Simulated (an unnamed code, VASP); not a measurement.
# Cross-check of SiTe2 between VASP and the unnamed code, part 2 of 2

One calculation is typed for both programs; each brings its own data sets. How far apart do they land? Of the first pair: The structure shown is the start of the unnamed-code relaxation below; VASP solves that cell, so the two are compared at the walk's first step.

VASP 6.6.1 and the unnamed code.

So far. Step 4 (Differences): The forces differ by 12 meV/Å r.m.s., which is 11.8 % of the r.m.s. force of 0.103 eV/Å (both taken over all components). Where the cell holds vacuum, a pressure given here is an average over it and none of the material. Step 6 (unnamed code: relaxation, PBEsol): This is the run of step 2 again, met here at its other cell.

## Step 7: VASP: single point, PBEsol, relaxed cell, pair 2

Level of this step: PBEsol; plane waves and PAW (Si, Te) (VASP).

The same cell, functional, mesh and smearing now go to VASP, with its own data sets.

INCAR reads:

```
SYSTEM = SiTe2
PREC = Accurate
ENCUT = 400
EDIFF = 1E-06
NELM = 120
ISMEAR = 0
SIGMA = 0.1
LREAL = .FALSE.
ALGO = Normal
GGA = PS
NBANDS = 14
LORBIT = 11
LWAVE = .FALSE.
LCHARG = .FALSE.
ISIF = 2
LDIPOL = .TRUE.
IDIPOL = 3
DIPOL = 0.5 0.5 0.323
LVHAR = .TRUE.
LASPH = .TRUE.
GGA_COMPAT = .FALSE.
NELMDL = -8
KPAR = 2
```

POSCAR reads:

```
SiTe2
1.0
    3.5008321839      0.0000000000      0.0000000000
   -1.7504160920      3.0318096057      0.0000000000
    0.0000000000      0.0000000000     31.0000000000
Si Te
1 2
Direct
    0.3333333333      0.6666666667      0.3225806452
    0.6666666667      0.3333333333      0.3841251683
    0.6666666667      0.3333333333      0.2610361220
```

KPOINTS reads:

```
Automatic mesh
0
Gamma
15 15 1
0 0 0
```

PAW data sets: Si and Te (PBE family, release 64).

On the command line:

```console
$ mpirun -np 2 vasp_std
```

Numbers of over 12 decimals in the logs are rounded to 6 here.

Output:

```text
[banner, memory and clock lines left out]
running    2 mpi-ranks, on    1 nodes
[...]
[... a notice as in an earlier step ...]

 LDA part: xc-table for (Slater+PW92), standard interpolation
 POSCAR, INCAR and KPOINTS ok, starting setup
[...]
entering main loop
       N       E                     dE             d eps       ncg     rms          rms(c)
DAV:   1     0.948636383118E+02    0.94864E+02   -0.39008E+03   756   0.623E+02
DAV:   2    -0.362542049060E+01   -0.98489E+02   -0.90945E+02  1278   0.119E+02
DAV:   3    -0.119016977233E+02   -0.82763E+01   -0.81457E+01  1004   0.431E+01
DAV:   4    -0.121157209660E+02   -0.21402E+00   -0.21364E+00  1032   0.880E+00
[...]
DAV:  20    -0.119985814680E+02   -0.76487E-05   -0.25568E-07   730   0.190E-03    0.861E-04
DAV:  21    -0.119985883457E+02   -0.68777E-05   -0.25808E-07   734   0.148E-03    0.471E-04
DAV:  22    -0.119985893179E+02   -0.97219E-06   -0.30262E-08   818   0.517E-04
   1 F= -.11998589E+02 E0= -.11993964E+02  d E =-.925090E-02
```

From OUTCAR (step 7):

```text
  Total        0.0284495      0.0284495      0.0959692     -0.0000000      0.0000000      0.0000000
  in kB        0.1385320      0.1385320      0.4673126     -0.0000000      0.0000000      0.0000000
  external PRESSURE =       0.2481255 kB  Pullay stress =       0.0000000 kB

 POSITION                                       TOTAL-FORCE (eV/Angst)
 -----------------------------------------------------------------------------------
     -0.00000      2.02121     10.00000        -0.000000      0.000000     -0.000000
      1.75042      1.01060     11.90788         0.000000     -0.000000      0.028053
      1.75042      1.01060      8.09212        -0.000000     -0.000000     -0.028053
 -----------------------------------------------------------------------------------
    total drift:                               -0.000000      0.000000      0.000080

  FREE ENERGIE OF THE ION-ELECTRON SYSTEM (eV)
  ---------------------------------------------------
  free  energy   TOTEN  =       -11.9985893179 eV

  energy  without entropy=      -11.9893384152  energy(sigma->0) =      -11.99396387

[... 1 part as in an earlier step ...]

[... 2 further parts left out ...]
[key lines of the parts left out:]
E-fermi :  -1.9562
```

The run ends at a pressure of 0.02 GPa, with forces up to 0.028 eV/Å.

## Step 8: Side by side

What differs besides the data sets and the points named for the pairs above, as far as they apply: the data sets hold 36 valence electrons in the unnamed code (on its default PAW (the set named soft_2) files) and 16 in VASP. Total energies have different zeros and are not compared.

The largest component of a force difference here is 23 meV/Å. Where the cell holds vacuum, a pressure given here is an average over it and none of the material.

## Step 9: unnamed code: zone-centre phonons, PBEsol

Second derivatives magnify differences that forces hide, and they need a tight electronic threshold.

The cell is taken from a series of runs on this material, whose earlier steps may have relaxed, scaled, displaced or heated it; both programs get it as it stands.

input.yaml reads:

```yaml
crystal:
  lattice:
    - [3.5095094193, 0.0, 0.0]
    - [-1.7547547097, 3.0393243119, 0.0]
    - [0.0, 0.0, 31.0]
  atoms:
    - { symbol: Si, position: [0.3333333333, 0.6666666667, 0.3225806452] }
    - { symbol: Te, position: [0.6666666667, 0.3333333333, 0.3837362974] }
    - { symbol: Te, position: [0.6666666667, 0.3333333333, 0.261424993] }
  periodic: [true, true, false]
kpoints:
  mp_grid: { grid: [18, 18, 1] }
hamiltonian:
  xc: pbesol
scf:
  occupations: { method: methfessel_paxton, width: 0.2 }
output:
  eigenvalues: true
phonons:
  method: dfpt
```

On the command line:

```console
$ dft run input.yaml --threads 4 --pin off --max-ram 14336MiB --backend cpu --events-out ev --progress --plain --runs-dir out
```

Output:

```text
[...]
ASR residual: 2.831e-5 → 0.000e0 eV/Å²; symmetrization residual: 5.540e-6 eV/Å²
  The last average, over the group as it would stand without the narrowing to the FFT grids, took up to 5.486e-7 eV/Å² of the zone centre's force constants
  ASR residual per site (eV/Å²): 1.30e-5 2.70e-5 2.83e-5
  Γ frequencies (cm⁻¹): 0.00 0.00 0.00 61.97 61.97 131.87 174.39 174.39 193.59
  non-analytic LO–TO correction: not included (Born effective charges unavailable; polar crystals: no LO–TO splitting at Γ)
[key lines of the parts left out:]
SCF converged after 9 iterations
Free energy (F): -14423.718071 eV
Fermi energy:    -4.780324 eV
```

The job ended after 64 s (4 threads of Intel Xeon 6975P-C (Granite Rapids), shared host; peak memory 2.4 GiB).

## Step 10: VASP: zone-centre phonons, PBEsol

The same cell, functional, mesh and smearing now go to VASP, with its own data sets.

Changes to INCAR since step 7:

```diff
@@ -2,7 +2,7 @@
 PREC = Accurate
-ENCUT = 400
-EDIFF = 1E-06
+ENCUT = 500
+EDIFF = 1E-08
 NELM = 120
-ISMEAR = 0
-SIGMA = 0.1
+ISMEAR = 1
+SIGMA = 0.2
 LREAL = .FALSE.
@@ -19,2 +19,3 @@
 LVHAR = .TRUE.
+IBRION = 8
 LASPH = .TRUE.
```

POSCAR reads:

```
SiTe2
1.0
    3.5095094193      0.0000000000      0.0000000000
   -1.7547547097      3.0393243119      0.0000000000
    0.0000000000      0.0000000000     31.0000000000
Si Te
1 2
Direct
    0.3333333333      0.6666666667      0.3225806452
    0.6666666667      0.3333333333      0.3837362974
    0.6666666667      0.3333333333      0.2614249930
```

KPOINTS reads:

```
Automatic mesh
0
Gamma
18 18 1
0 0 0
```

On the command line:

```console
$ mpirun -np 2 vasp_std
```

Output:

```text
[... set-up lines as in an earlier step ...]
 entering main loop
       N       E                     dE             d eps       ncg     rms          rms(c)
DAV:   1     0.102840352178E+03    0.10284E+03   -0.43453E+03  1036   0.740E+02
DAV:   2    -0.237135462495E+01   -0.10521E+03   -0.95862E+02  1712   0.125E+02
DAV:   3    -0.118485879747E+02   -0.94772E+01   -0.93157E+01  1384   0.468E+01
DAV:   4    -0.121081209236E+02   -0.25953E+00   -0.25807E+00  1410   0.962E+00
[...]
DAV:  26    -0.119951687275E+02   -0.48885E-07    0.49614E-10  1052   0.473E-05    0.173E-05
DAV:  27    -0.119951687624E+02   -0.34947E-07    0.51022E-10   792   0.370E-05    0.237E-05
DAV:  28    -0.119951687664E+02   -0.40091E-08    0.64575E-10   938   0.137E-05
   1 F= -.11995169E+02 E0= -.11996177E+02  d E =0.302379E-02
 Linear response reoptimize wavefunctions to high precision
DAV:   1    -0.119951687683E+02   -0.18905E-08    0.66282E-10   798   0.841E-06
DAV:   2    -0.119951687684E+02   -0.44565E-10    0.67111E-10   962   0.349E-06
 Linear response DOF=           4
 Linear response progress:
[...]
RMM:   9    -0.363336447183E-01   -0.34945E-07   -0.67300E-08  8125   0.851E-05    0.814E-05
RMM:  10    -0.363337836214E-01   -0.13890E-06   -0.21850E-08  8534   0.379E-05    0.117E-05
RMM:  11    -0.363337788671E-01    0.47543E-08   -0.17363E-08  8448   0.139E-05    0.382E-06
 first order change of Fermi-energy   0.19768E-04
 force on displaced ion       2 direction 1 :  -1.647  -0.001  -0.000
 Linear response progress:
  Degree of freedom:   4/  4
       N       E                     dE             d eps       ncg     rms          rms(c)
RMM:   1    -0.910164795165E-01   -0.91016E-01    0.29272E-01  2982   0.165E+00
RMM:   2    -0.884092382625E-01    0.26072E-02   -0.45268E-03  1796   0.563E-01    0.320E-01
RMM:   3    -0.977181551362E-01   -0.93089E-02   -0.15682E-02  2095   0.372E-01    0.470E-01
RMM:   4    -0.781352682861E-01    0.19583E-01   -0.42958E-03  2027   0.211E-01    0.685E-02
[...]
RMM:  24    -0.783745576000E-01   -0.21035E-07    0.11180E-09  1317   0.228E-06    0.113E-06
RMM:  25    -0.783745757744E-01   -0.18174E-07    0.50319E-10  1385   0.220E-06    0.426E-07
RMM:  26    -0.783745817170E-01   -0.59425E-08    0.15218E-10  1185   0.183E-06    0.395E-07
 first order change of Fermi-energy   0.72495E+00
 force on displaced ion       2 direction 3 :  -0.000   0.000  -8.256
 Linear response finished
```

Hardware: 2 MPI ranks of Intel Xeon Platinum 8259CL at 2.50GHz (Skylake/Cascade Lake), shared host.

OUTCAR, selected parts (step 10):

```text
  Total        0.0446971      0.0446971      0.0904355     -0.0000000      0.0000000     -0.0000000
  in kB        0.2165732      0.2165732      0.4381918     -0.0000000      0.0000000     -0.0000000
  external PRESSURE =       0.2904461 kB  Pullay stress =       0.0000000 kB

 POSITION                                       TOTAL-FORCE (eV/Angst)
 -----------------------------------------------------------------------------------
     -0.00000      2.02622     10.00000         0.000000     -0.000000     -0.000000
      1.75475      1.01311     11.89583        -0.000000      0.000000      0.024881
      1.75475      1.01311      8.10417        -0.000000      0.000000     -0.024881
 -----------------------------------------------------------------------------------
    total drift:                                0.000000     -0.000000     -0.000001

[... 2 further parts left out ...]
```

Energies printed during the response cycles are not total energies of the cell.

## Step 11: Comparison

What differs besides the data sets and the points named for the pairs above, as far as they apply: the data sets hold 36 valence electrons in the unnamed code (on its default PAW (the set named soft_2) files) and 16 in VASP; the cutoff is 420 eV in the unnamed code and 500 eV in VASP. Total energies have different zeros and are not compared.

The two programs side by side:

```
                              quantity  unnamed   VASP  difference
frequency 1 of the sorted lists (cm⁻¹)     0.0  -149.7      +149.7
```

That frequency is where the two lists differ most. Here are all the zone-centre modes by rising frequency (cm⁻¹; imaginary ones negative). Three are rigid translations and should lie at zero:

```
program                                                     modes
 unnamed    0.0, 0.0, 0.0, 62.0, 62.0, 131.9, 174.4, 174.4, 193.6
   VASP  -149.7, 0.0, 0.0, 62.8, 62.8, 132.8, 176.3, 176.3, 183.7
```

Not compared: the zone-centre modes one by one (VASP has an acoustic mode far from zero). Where the cell holds vacuum, a pressure given here is an average over it and none of the material.

## Step 12: Summary of results

```json
{"r.m.s. force difference (single point, PBEsol, start cell, pair 1)": "12 meV/Å", "r.m.s. force difference (single point, PBEsol, relaxed cell, pair 2)": "11 meV/Å", "difference in frequency 1 of the sorted lists (zone-centre phonons, PBEsol)": "150 cm⁻¹"}
```

In words: The r.m.s. force difference is 12 meV/Å (single point, PBEsol, start cell, pair 1), at about the 12 meV/Å picked in this series as the mark of a large difference. The data sets hold unlike numbers of valence electrons (36 in the unnamed code and 16 in VASP), so part of the differences may come from the potentials. For single point, PBEsol, start cell, pair 1, no further run moves any of the tabulated differences by more than a quarter of its size. What causes the difference of the zone-centre phonons, PBEsol pair stays open here. 2 further pairs of this series are not shown here. Such differences can come from data sets, numerical settings and the points named under the comparisons, not from the functional's error against experiment.

## Rerun: the dipole correction in a response run

The input of VASP's phonon run in step 10 combines linear response (IBRION = 8) with the dipole correction (LDIPOL). VASP doesn't warn of that, but in this version the combination can spoil the modes that move atoms along the normal. The modes show it: a free slab can be moved in any direction at no cost, so three of them must be zero, yet only two lie within 10 cm⁻¹ of zero.

The rerun leaves the dipole correction out. Changes to INCAR:

```diff
-LDIPOL = .TRUE.
-IDIPOL = 3
-DIPOL = 0.5 0.5 0.323
-LVHAR = .TRUE.
-KPAR = 2
+KPAR = 8
```

KPAR shares the k points among the ranks. The runs of the test:

| run | LDIPOL |
| --- | --- |
| first run | on |
| rerun | off |
| finite displacements | on |

The modes in cm⁻¹, with imaginary ones negative and each column sorted, so that a row need not be the same vibration throughout:

| no. | first run | rerun | finite displacements | unnamed code, unchanged |
| --- | --- | --- | --- | --- |
| 1 | -149.7 | 0.0 | 0.0 | 0.0 |
| 2 | 0.0 | 0.0 | 0.0 | 0.0 |
| 3 | 0.0 | 0.0 | 0.0 | 0.0 |
| 4 | 62.8 | 62.8 | 62.6 | 62.0 |
| 5 | 62.8 | 62.8 | 62.6 | 62.0 |
| 6 | 132.8 | 132.8 | 132.7 | 131.9 |
| 7 | 176.3 | 176.3 | 176.2 | 174.4 |
| 8 | 176.3 | 176.3 | 176.2 | 174.4 |
| 9 | 183.7 | 197.5 | 197.6 | 193.6 |

Finite displacements (IBRION = 6) are an independent check, and do work with the dipole correction. Row by row, the rerun and that check differ by at most 0.2 cm⁻¹. The first run was on 2 MPI ranks of Intel Xeon Platinum 8259CL at 2.50GHz (Skylake/Cascade Lake), shared host. The new runs used another build of VASP 6.6.1, on 8 MPI ranks of AMD EPYC (Zen 3) in a virtual machine, shared host.

Row by row, the first run and the rerun differ most at no. 1 (-149.7 against 0.0 cm⁻¹) and no. 9 (183.7 against 197.5 cm⁻¹). Row by row, the rerun and the unnamed code differ by at most 3.9 cm⁻¹. These values supersede the first ones. Other numbers and conclusions above still rest on the first settings, and may be off too.

[Lines on the potential files, build, host, timing and source positions are cut from VASP's logs without a mark.]

[Logs are printed without paths, hosts, clocks, repeated set-up lines and the standing remarks that a program may print on its own settings, such as how far it seeks lower states.]

[Hosts, paths, dates, database ids (printed as entryN), source tags and the programs' standing remarks are cut or masked in the printed files.]

[VASP runs that did not converge can be left out without a line of their own.]
